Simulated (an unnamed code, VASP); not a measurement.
# ZrTeSe in two plane-wave programs, part 2 of 3

Aim: how closely do two programs agree when they are given the same cell, functional and k mesh? The cell is taken from a series of runs on this material, whose earlier steps may have relaxed, scaled, displaced or heated it; both programs get it as it stands.

VASP 6.6.1 and the unnamed code.

So far: The structure; the unnamed code: zone-centre phonons, PBE, pair 1.

**3. VASP: zone-centre phonons, PBE, pair 1**

Level of this step: PBE; plane waves and PAW (Zr_sv, Se, Te) (VASP).

The same cell, functional, mesh and smearing now go to VASP, with its own data sets.

Lines of VASP's logs that name or quote its potential files are left out.

INCAR

```
SYSTEM = ZrTeSe
PREC = Accurate
ENCUT = 500
EDIFF = 1E-08
NELM = 120
ISMEAR = 1
SIGMA = 0.2
LREAL = .FALSE.
ALGO = Normal
GGA = PE
NBANDS = 18
LASPH = .TRUE.
LORBIT = 11
LWAVE = .FALSE.
LCHARG = .FALSE.
ISIF = 2
LDIPOL = .TRUE.
IDIPOL = 3
DIPOL = 0.5 0.5 0.332
LVHAR = .TRUE.
IBRION = 8
GGA_COMPAT = .FALSE.
NELMDL = -8
KPAR = 2
```

POSCAR

```
ZrTeSe
1.0
    3.9667623092      0.0000000000      0.0000000000
   -1.9833811546      3.4353169306      0.0000000000
    0.0000000000      0.0000000000     30.0000000000
Zr Se Te
1 1 1
Direct
    0.0000000000      0.0000000000      0.3368261221
    0.3333333333      0.6666666667      0.3847678992
    0.6666666667      0.3333333333      0.2750726454
```

KPOINTS

```
Automatic mesh
0
Gamma
12 12 1
0 0 0
```

PAW data sets: Zr_sv, Se and Te (PBE family, release 64).

Started as:

```sh
$ mpirun -np 2 vasp_std
```

Numbers of over 12 decimals in the logs are rounded to 6 here.

The program printed:

```text
[banner, memory and clock lines left out]
running    2 mpi-ranks, on    1 nodes
 distrk:  each k-point on    1 cores,    2 groups
 distr:  one band on    1 cores,    1 groups

 POSCAR found type information on POSCAR ZrSeTe
 POSCAR found :  3 types and       3 ions
 LDA part: xc-table for (Slater+PW92), standard interpolation
 POSCAR, INCAR and KPOINTS ok, starting setup
 FFT: planning ... GRIDC
 FFT: planning ... GRID_SOFT
 FFT: planning ... GRID
 WAVECAR not read
 entering main loop
       N       E                     dE             d eps       ncg     rms          rms(c)
DAV:   1     0.155167161847E+03    0.15517E+03   -0.93568E+03   884   0.909E+02
DAV:   2    -0.736023862791E+00   -0.15590E+03   -0.15230E+03   964   0.198E+02
DAV:   3    -0.191588128749E+02   -0.18423E+02   -0.18357E+02  1208   0.627E+01
DAV:   4    -0.200140143788E+02   -0.85520E+00   -0.85381E+00  1056   0.112E+01
DAV:   5    -0.200348338900E+02   -0.20820E-01   -0.20810E-01  1062   0.198E+00
DAV:   6    -0.200352128366E+02   -0.37895E-03   -0.37890E-03  1022   0.269E-01
DAV:   7    -0.200352225894E+02   -0.97529E-05   -0.97524E-05  1062   0.388E-02
DAV:   8    -0.200352229063E+02   -0.31689E-06   -0.31645E-06  1016   0.654E-03    0.117E+01
DAV:   9    -0.185781875914E+02    0.14570E+01   -0.61632E+00   770   0.124E+01    0.552E+00
DAV:  10    -0.185232721121E+02    0.54915E-01   -0.81459E-01   916   0.418E+00    0.227E+00
DAV:  11    -0.185101155990E+02    0.13157E-01   -0.13906E-01   942   0.192E+00    0.809E-01
DAV:  12    -0.185096498659E+02    0.46573E-03   -0.13911E-02   940   0.757E-01    0.266E-01
DAV:  13    -0.185089515356E+02    0.69833E-03   -0.15149E-03  1048   0.284E-01    0.113E-01
DAV:  14    -0.185085861504E+02    0.36539E-03   -0.56307E-04   974   0.128E-01    0.564E-02
[...]
DAV:  23    -0.185088990588E+02   -0.59749E-05   -0.12015E-07   822   0.983E-04    0.324E-04
DAV:  24    -0.185089047845E+02   -0.57258E-05   -0.16832E-07   780   0.946E-04    0.152E-04
DAV:  25    -0.185089065246E+02   -0.17401E-05   -0.25623E-08   834   0.417E-04    0.115E-04
DAV:  26    -0.185089082124E+02   -0.16878E-05   -0.37272E-08   756   0.437E-04    0.188E-04
DAV:  27    -0.185089083075E+02   -0.95089E-07    0.73017E-10   746   0.793E-05    0.778E-05
DAV:  28    -0.185089085039E+02   -0.19639E-06   -0.30561E-10   660   0.102E-04    0.174E-05
DAV:  29    -0.185089085304E+02   -0.26597E-07    0.10547E-09   626   0.389E-05    0.204E-05
DAV:  30    -0.185089085385E+02   -0.80279E-08    0.11555E-09   506   0.171E-05
   1 F= -.18508909E+02 E0= -.18509538E+02  d E =0.188742E-02
 Linear response reoptimize wavefunctions to high precision
DAV:   1    -0.185089085456E+02   -0.70988E-08    0.11191E-09   604   0.168E-05
DAV:   2    -0.185089085456E+02   -0.72760E-11    0.11547E-09   490   0.423E-06
DAV:   3    -0.185089085455E+02    0.44565E-10    0.11549E-09   466   0.197E-06
 Linear response DOF=           6
 Linear response progress:
  Degree of freedom:   1/  6
       N       E                     dE             d eps       ncg     rms          rms(c)
RMM:   1    -0.719771302044E+00   -0.71977E+00    0.33005E+00  2778   0.154E+01
RMM:   2    -0.669683046313E+00    0.50088E-01   -0.26440E-01  4355   0.311E+00    0.207E-01
RMM:   3    -0.671828290335E+00   -0.21452E-02   -0.39434E-02  4976   0.963E-01    0.861E-02
RMM:   4    -0.674245625309E+00   -0.24173E-02   -0.67619E-03  6512   0.324E-01    0.533E-02
RMM:   5    -0.674775839398E+00   -0.53021E-03   -0.10008E-03  6589   0.118E-01    0.217E-02
RMM:   6    -0.674739477882E+00    0.36362E-04   -0.14049E-04  6906   0.536E-02    0.252E-03
RMM:   7    -0.674709632361E+00    0.29846E-04   -0.35803E-05  7096   0.271E-02    0.187E-03
RMM:   8    -0.674701441046E+00    0.81913E-05   -0.16540E-05  7261   0.167E-02    0.660E-04
RMM:   9    -0.674711697548E+00   -0.10257E-04   -0.12145E-05  7332   0.109E-02    0.340E-04
RMM:  10    -0.674714457547E+00   -0.27600E-05   -0.68026E-06  7310   0.742E-03    0.223E-04
RMM:  11    -0.674715607282E+00   -0.11497E-05   -0.54191E-06  7347   0.557E-03    0.193E-04
RMM:  12    -0.674715992898E+00   -0.38562E-06   -0.39387E-06  7408   0.432E-03    0.210E-04
RMM:  13    -0.674714394663E+00    0.15982E-05   -0.31532E-06  7187   0.350E-03    0.265E-04
[...]
RMM:  19    -0.775101600030E+00    0.17651E-05   -0.65583E-08  1718   0.691E-04    0.101E-05
RMM:  20    -0.775101583103E+00    0.16927E-07   -0.69907E-08  1840   0.560E-04    0.108E-05
RMM:  21    -0.775101414662E+00    0.16844E-06   -0.28456E-08  1802   0.469E-04    0.136E-05
RMM:  22    -0.775101481775E+00   -0.67113E-07    0.45911E-09  1869   0.395E-04    0.151E-05
RMM:  23    -0.775101671589E+00   -0.18981E-06   -0.27139E-08  1753   0.343E-04    0.487E-06
RMM:  24    -0.775101723986E+00   -0.52397E-07   -0.28216E-08  1864   0.293E-04    0.311E-06
RMM:  25    -0.775101793373E+00   -0.69387E-07   -0.14930E-08  1800   0.255E-04    0.154E-06
RMM:  26    -0.775101880799E+00   -0.87427E-07    0.89554E-09  1764   0.224E-04    0.854E-07
RMM:  27    -0.775101922504E+00   -0.41705E-07    0.15199E-09  1665   0.198E-04    0.161E-06
RMM:  28    -0.775101955152E+00   -0.32648E-07   -0.55194E-09  1667   0.175E-04    0.140E-06
RMM:  29    -0.775101963734E+00   -0.85818E-08   -0.44401E-09  1608   0.155E-04    0.250E-06
 first order change of Fermi-energy   0.12861E+01
[...]
RMM:  15    -0.824006167384E-01   -0.35227E-08    0.10777E-07  7184   0.562E-05    0.277E-06
RMM:  16    -0.824006130315E-01    0.37069E-08   -0.69536E-08  7050   0.354E-05    0.256E-06
 first order change of Fermi-energy   0.17363E-03
 force on displaced ion       2 direction 1 :  -3.857   0.001   0.001
 Linear response progress:
  Degree of freedom:   4/  6
       N       E                     dE             d eps       ncg     rms          rms(c)
RMM:   1    -0.123763066759E+00   -0.12376E+00   -0.38309E-02  1741   0.140E+00
RMM:   2    -0.108424174718E+00    0.15339E-01   -0.82979E-03  1352   0.430E-01    0.211E-01
RMM:   3    -0.106360589287E+00    0.20636E-02   -0.67449E-03  1259   0.285E-01    0.161E-01
[... 8 lines left out ...]
RMM:  12    -0.106346340833E+00   -0.17274E-05    0.15856E-06  1726   0.114E-03    0.171E-04
RMM:  13    -0.106347475586E+00   -0.11348E-05    0.15619E-06  1621   0.757E-04    0.945E-05
RMM:  14    -0.106346263344E+00    0.12122E-05    0.45038E-07  1568   0.599E-04    0.696E-05
[...]
RMM:  20    -0.106343418024E+00    0.20788E-07    0.34715E-08  1654   0.301E-05    0.243E-06
RMM:  21    -0.106343449599E+00   -0.31575E-07    0.22257E-08  1619   0.207E-05    0.229E-06
RMM:  22    -0.106343491052E+00   -0.41452E-07    0.10721E-08  1629   0.152E-05    0.827E-07
RMM:  23    -0.106343530120E+00   -0.39068E-07    0.83597E-09  1636   0.122E-05    0.881E-07
RMM:  24    -0.106343609986E+00   -0.79866E-07    0.18912E-09  1475   0.113E-05    0.629E-07
RMM:  25    -0.106343624945E+00   -0.14958E-07    0.29869E-09  1368   0.980E-06    0.394E-07
RMM:  26    -0.106343640311E+00   -0.15366E-07    0.16541E-09  1301   0.930E-06    0.136E-07
RMM:  27    -0.106343638878E+00    0.14325E-08   -0.12381E-09  1089   0.883E-06    0.870E-08
 first order change of Fermi-energy  -0.15056E+01
 force on displaced ion       2 direction 3 :   0.000  -0.000  -1.104
 Linear response progress:
  Degree of freedom:   5/  6
       N       E                     dE             d eps       ncg     rms          rms(c)
RMM:   1    -0.470114952092E-01   -0.47011E-01   -0.83319E-03  6620   0.815E-01
RMM:   2    -0.437699705806E-01    0.32415E-02   -0.60526E-03  5452   0.290E-01    0.683E-02
RMM:   3    -0.439113653619E-01   -0.14139E-03   -0.58692E-04  5595   0.974E-02    0.456E-02
[... 4 lines left out ...]
RMM:   8    -0.441815418155E-01    0.21380E-05   -0.12504E-06  6724   0.250E-03    0.403E-04
RMM:   9    -0.441826396988E-01   -0.10979E-05   -0.15943E-06  6802   0.135E-03    0.217E-04
RMM:  10    -0.441828261018E-01   -0.18640E-06    0.11078E-06  6951   0.706E-04    0.146E-04
RMM:  11    -0.441831821578E-01   -0.35606E-06   -0.49657E-07  6627   0.434E-04    0.269E-05
RMM:  12    -0.441831365892E-01    0.45569E-07    0.31862E-07  6911   0.243E-04    0.291E-05
RMM:  13    -0.441831718882E-01   -0.35299E-07   -0.18020E-07  7087   0.140E-04    0.206E-05
RMM:  14    -0.441831813514E-01   -0.94632E-08    0.93317E-08  7203   0.815E-05    0.194E-05
 first order change of Fermi-energy   0.22109E-03
 force on displaced ion       3 direction 1 :  -2.365   0.000  -0.001
 Linear response progress:
  Degree of freedom:   6/  6
       N       E                     dE             d eps       ncg     rms          rms(c)
RMM:   1    -0.861170663427E-01   -0.86117E-01   -0.37282E-02  1780   0.112E+00
RMM:   2    -0.726243889207E-01    0.13493E-01   -0.73079E-03  1391   0.392E-01    0.242E-01
RMM:   3    -0.704924238716E-01    0.21320E-02   -0.72703E-03  1260   0.262E-01    0.104E-01
RMM:   4    -0.700207393825E-01    0.47168E-03   -0.54620E-04  1210   0.117E-01    0.735E-02
RMM:   5    -0.700821657995E-01   -0.61426E-04   -0.15496E-04  1521   0.470E-02    0.561E-02
RMM:   6    -0.701756913590E-01   -0.93526E-04   -0.52549E-05  1486   0.305E-02    0.236E-02
RMM:   7    -0.702811892989E-01   -0.10550E-03   -0.25619E-05  1489   0.209E-02    0.432E-03
RMM:   8    -0.703334906414E-01   -0.52301E-04   -0.62789E-06  1643   0.960E-03    0.270E-03
RMM:   9    -0.703741978033E-01   -0.40707E-04   -0.97115E-06  1594   0.530E-03    0.238E-03
RMM:  10    -0.703978631553E-01   -0.23665E-04   -0.61209E-06  1543   0.352E-03    0.609E-04
RMM:  11    -0.704202937082E-01   -0.22431E-04   -0.49555E-06  1501   0.281E-03    0.123E-03
RMM:  12    -0.704237648093E-01   -0.34711E-05   -0.57419E-06  1632   0.141E-03    0.227E-04
RMM:  13    -0.704277248395E-01   -0.39600E-05   -0.27383E-06  1575   0.114E-03    0.368E-04
RMM:  14    -0.704278322913E-01   -0.10745E-06   -0.34594E-06  1598   0.783E-04    0.155E-04
[...]
RMM:  19    -0.704244007574E-01    0.24322E-06   -0.17306E-07  1660   0.639E-05    0.862E-06
RMM:  20    -0.704243551398E-01    0.45618E-07   -0.93769E-08  1632   0.388E-05    0.420E-06
RMM:  21    -0.704243740768E-01   -0.18937E-07   -0.50152E-08  1654   0.235E-05    0.227E-06
RMM:  22    -0.704244150725E-01   -0.40996E-07   -0.36514E-08  1627   0.152E-05    0.256E-06
RMM:  23    -0.704244705114E-01   -0.55439E-07   -0.19730E-08  1592   0.111E-05    0.139E-06
RMM:  24    -0.704245334043E-01   -0.62893E-07   -0.43312E-08  1517   0.921E-06    0.154E-06
RMM:  25    -0.704245859946E-01   -0.52590E-07   -0.11970E-08  1420   0.789E-06    0.678E-07
RMM:  26    -0.704245954504E-01   -0.94558E-08    0.65046E-09  1322   0.692E-06    0.209E-07
 first order change of Fermi-energy  -0.67093E+00
 force on displaced ion       3 direction 3 :   0.000  -0.000  -1.748
 Linear response finished
```

Parts of OUTCAR (step 3):

```text
ion  position               nearest neighbor table
   1  0.000  0.000  0.337-   2 2.70   2 2.70   2 2.70   3 2.95   3 2.95   3 2.95
   2  0.333  0.667  0.385-   1 2.70   1 2.70   1 2.70
   3  0.667  0.333  0.275-   1 2.95   1 2.95   1 2.95

  LATTYP: Found a hexagonal cell.
 ALAT       =     3.9667623092
 C/A-ratio  =     7.5628428581

 Subroutine GETGRP returns: Found  6 space group operations
 (whereof  6 operations were pure point group operations)

The static configuration has the point symmetry C_3v.

 Found     19 irreducible k-points:

   k-points           NKPTS =     19   k-points in BZ     NKDIM =     19   number of bands    NBANDS=     18

   dimension x,y,z NGX =    30 NGY =   30 NGZ =  224
   dimension x,y,z NGXF=    60 NGYF=   60 NGZF=  448

   ENCUT  =  500.0 eV  36.75 Ry    6.06 a.u.   7.23  7.23 54.70*2*pi/ulx,y,z

   NELECT =      24.0000    total number of electrons

 k-points in reciprocal lattice and weights: Automatic mesh
   0.00000000  0.00000000  0.00000000       0.007
   0.08333333 -0.00000000  0.00000000       0.042
   0.16666667 -0.00000000  0.00000000       0.042
   0.25000000  0.00000000  0.00000000       0.042
   0.33333333 -0.00000000  0.00000000       0.042
   0.41666667  0.00000000  0.00000000       0.042
   0.50000000  0.00000000  0.00000000       0.021
   0.08333333  0.08333333  0.00000000       0.042
   0.16666667  0.08333333  0.00000000       0.083
[...]
0.33333333  0.25000000  0.00000000       0.083
   0.33333333  0.33333333  0.00000000       0.014

 dipolmoment           0.000000      0.000000     -0.003564 electrons x Angstroem

 average (electrostatic) potential at core
       1 -87.7059       2 -60.9478       3 -96.6149

  Total       -0.9341375     -0.9341375      0.0335288     -0.0000000     -0.0000000      0.0000000
  in kB       -3.6609783     -3.6609783      0.1314027     -0.0000000     -0.0000000      0.0000000
  external PRESSURE =      -2.3968513 kB  Pullay stress =       0.0000000 kB

  energy-cutoff  :      500.00
  volume of cell :      408.81
      direct lattice vectors                 reciprocal lattice vectors
     3.966762309  0.000000000  0.000000000     0.252094762  0.145546979  0.000000000
    -1.983381155  3.435316931  0.000000000     0.000000000  0.291093957  0.000000000
     0.000000000  0.000000000 30.000000000     0.000000000  0.000000000  0.033333333

 POSITION                                       TOTAL-FORCE (eV/Angst)
 -----------------------------------------------------------------------------------
      0.00000      0.00000     10.10478        -0.000000     -0.000000     -0.002170
     -0.00000      2.29021     11.54304        -0.000000      0.000000      0.014585
      1.98338      1.14511      8.25218         0.000000     -0.000000     -0.012415
 -----------------------------------------------------------------------------------
    total drift:                               -0.000000     -0.000000     -0.000210

 Eigenvectors and eigenvalues of the dynamical matrix
 ----------------------------------------------------

   1 f  =    9.786749 THz    61.491959 2PiTHz  326.450813 cm-1    40.474724 meV
             X         Y         Z           dx          dy          dz
      0.000000  0.000000 10.104784     0.000000   -0.000000   -0.981737
     -0.000000  2.290211 11.543037     0.000000   -0.000000    0.145070
      1.983381  1.145106  8.252179    -0.000000    0.000000    0.123073

   2 f  =    4.481277 THz    28.156696 2PiTHz  149.479323 cm-1    18.533066 meV
             X         Y         Z           dx          dy          dz
      0.000000  0.000000 10.104784    -0.000000    0.000000    0.014303
     -0.000000  2.290211 11.543037     0.000000    0.000000    0.701380
      1.983381  1.145106  8.252179    -0.000000   -0.000000   -0.712644

   3 f  =    4.100440 THz    25.763827 2PiTHz  136.775971 cm-1    16.958051 meV
             X         Y         Z           dx          dy          dz
      0.000000  0.000000 10.104784     0.000000    0.505634   -0.000000
     -0.000000  2.290211 11.543037    -0.000000   -0.832142   -0.000000
      1.983381  1.145106  8.252179     0.000000    0.227761   -0.000000

   4 f  =    4.100440 THz    25.763827 2PiTHz  136.775971 cm-1    16.958051 meV
             X         Y         Z           dx          dy          dz
      0.000000  0.000000 10.104784    -0.505634    0.000000    0.000000
     -0.000000  2.290211 11.543037     0.832142   -0.000000   -0.000000
      1.983381  1.145106  8.252179    -0.227761    0.000000    0.000000

   5 f  =    2.652293 THz    16.664850 2PiTHz   88.470981 cm-1    10.968999 meV
             X         Y         Z           dx          dy          dz
      0.000000  0.000000 10.104784     0.000002    0.661871   -0.000000
     -0.000000  2.290211 11.543037     0.000001    0.204805    0.000000
      1.983381  1.145106  8.252179    -0.000002   -0.721098    0.000000

   6 f  =    2.652293 THz    16.664850 2PiTHz   88.470981 cm-1    10.968999 meV
             X         Y         Z           dx          dy          dz
      0.000000  0.000000 10.104784    -0.661871    0.000002   -0.000000
     -0.000000  2.290211 11.543037    -0.204805    0.000001    0.000000
      1.983381  1.145106  8.252179     0.721098   -0.000002   -0.000000

   7 f/i=    0.001954 THz     0.012275 2PiTHz    0.065168 cm-1     0.008080 meV
             X         Y         Z           dx          dy          dz
      0.000000  0.000000 10.104784    -0.498593   -0.240139    0.000000
     -0.000000  2.290211 11.543037    -0.464312   -0.223628    0.000000
      1.983381  1.145106  8.252179    -0.589514   -0.283930    0.000000

   8 f/i=    0.001954 THz     0.012275 2PiTHz    0.065168 cm-1     0.008080 meV
             X         Y         Z           dx          dy          dz
      0.000000  0.000000 10.104784    -0.240139    0.498593   -0.000000
     -0.000000  2.290211 11.543037    -0.223628    0.464312   -0.000000
      1.983381  1.145106  8.252179    -0.283930    0.589514    0.000000

   9 f/i=    4.171887 THz    26.212739 2PiTHz  139.159171 cm-1    17.253531 meV
             X         Y         Z           dx          dy          dz
      0.000000  0.000000 10.104784    -0.000000   -0.000000   -0.189704
     -0.000000  2.290211 11.543037    -0.000000   -0.000000   -0.697869
      1.983381  1.145106  8.252179    -0.000000   -0.000000   -0.690646

 ELASTIC MODULI CONTR FROM IONIC RELAXATION (kBar)
 Direction    XX          YY          ZZ          XY          YZ          ZX
 --------------------------------------------------------------------------------
 XX         -76.2236    -47.8968   -105.4375     -0.0000     37.1236      0.0000
 YY         -47.8968    -76.2236   -105.4375     -0.0000    -37.1236      0.0000
 ZZ        -105.4375   -105.4375   -180.8615     -0.0000      0.0000      0.0000
 XY          -0.0000     -0.0000     -0.0000    -14.1634     -0.0000     33.0533
 YZ          37.1236    -37.1236      0.0000     -0.0000   -107.6457      0.0000
 ZX           0.0000      0.0000      0.0000     33.0533      0.0000    -81.6253
 --------------------------------------------------------------------------------

 vacuum level on the upper side and lower side of the slab         2.174         2.222
```

The gap is read on the k-mesh alone, so it is an upper bound where the band edges lie off the mesh. Energies printed during the response cycles are not total energies of the cell. The gap is under twice the smearing width, so the edge states are partly filled and the run can't tell a small gap from a semimetal. Methfessel-Paxton smearing is not meant for a cell with a gap.

**4. Comparison**

Known differences besides the potentials themselves: the unnamed code cuts the interaction across the vacuum, VASP repeats the sheet with a dipole correction (LDIPOL); the data sets hold 44 valence electrons in the unnamed code (on its PAW soft_1 files) and 24 in VASP; the cutoff is 420 eV in the unnamed code and 500 eV in VASP. Total energies have different zeros and are not compared.

Both answers:

| quantity | unnamed code | VASP | difference |
| --- | --- | --- | --- |
| frequency 1 of the sorted lists (cm⁻¹) | 0.0 | -139.2 | +139.2 |

That frequency is where the two lists differ most. Here are all the zone-centre modes by rising frequency (cm⁻¹; imaginary ones negative). Three are rigid translations and should lie at zero:

| program | modes |
| --- | --- |
| unnamed code | 0.0, 0.0, 0.0, 88.3, 88.3, 136.1, 136.1, 150.3, 225.8 |
| VASP | -139.2, -0.1, -0.1, 88.5, 88.5, 136.8, 136.8, 149.5, 326.5 |

Not compared: the zone-centre modes one by one (VASP has an acoustic mode far from zero). Where the cell holds vacuum, a pressure given here is an average over it and none of the material.

**Rerun: the dipole correction in a response run**

The input of VASP's phonon run in step 3 combines linear response (IBRION = 8) with the dipole correction (LDIPOL). VASP doesn't warn of that, but in this version the combination can spoil the modes that move atoms along the normal. The modes show it: a free slab can be moved in any direction at no cost, so three of them must be zero, yet only two lie within 10 cm⁻¹ of zero.

The rerun leaves the dipole correction out. Changes to INCAR:

```diff
-LDIPOL = .TRUE.
-IDIPOL = 3
-DIPOL = 0.5 0.5 0.332
-LVHAR = .TRUE.
```

VASP rounds the bands to 24 for these ranks. Before and after:

| run | LDIPOL |
| --- | --- |
| first run | on |
| rerun | off |
| finite displacements | on |

The modes in cm⁻¹, with imaginary ones negative and each column sorted, so that a row need not be the same vibration throughout:

| no. | first run | rerun | finite displacements | unnamed code, unchanged |
| --- | --- | --- | --- | --- |
| 1 | -139.2 | 0.0 | 0.0 | 0.0 |
| 2 | -0.1 | 0.0 | 0.0 | 0.0 |
| 3 | -0.1 | 0.0 | 0.0 | 0.0 |
| 4 | 88.5 | 88.5 | 88.4 | 88.3 |
| 5 | 88.5 | 88.5 | 88.4 | 88.3 |
| 6 | 136.8 | 136.7 | 136.7 | 136.1 |
| 7 | 136.8 | 136.7 | 136.7 | 136.1 |
| 8 | 149.5 | 150.4 | 150.4 | 150.3 |
| 9 | 326.5 | 225.7 | 226.0 | 225.8 |

Finite displacements (IBRION = 6) are an independent check, and do work with the dipole correction. Row by row, the rerun and that check differ by at most 0.3 cm⁻¹. The first run was on 2 MPI ranks of Intel Xeon Platinum 8259CL at 2.50GHz (Skylake/Cascade Lake), shared host. The new runs used another build of VASP 6.6.1, on 16 MPI ranks of AMD EPYC (Zen 4) in a virtual machine, shared host.

Row by row, the first run and the rerun differ most at no. 1 (-139.2 against 0.0 cm⁻¹) and no. 9 (326.5 against 225.7 cm⁻¹). Row by row, the rerun and the unnamed code differ by at most 0.7 cm⁻¹. These values supersede the first ones. Other numbers and conclusions above still rest on the first settings, and may be off too.

(Part 2 of 3 ends here.)

[Lines on the potential files, build, host, timing and source positions are cut from VASP's logs without a mark.]

[Logs are printed without paths, hosts, clocks, repeated set-up lines and the standing remarks that a program may print on its own settings, such as how far it seeks lower states.]

[Hosts, paths, dates, database ids (printed as entryN), source tags and the programs' standing remarks are cut or masked in the printed files.]

[VASP runs that did not converge can be left out without a line of their own.]
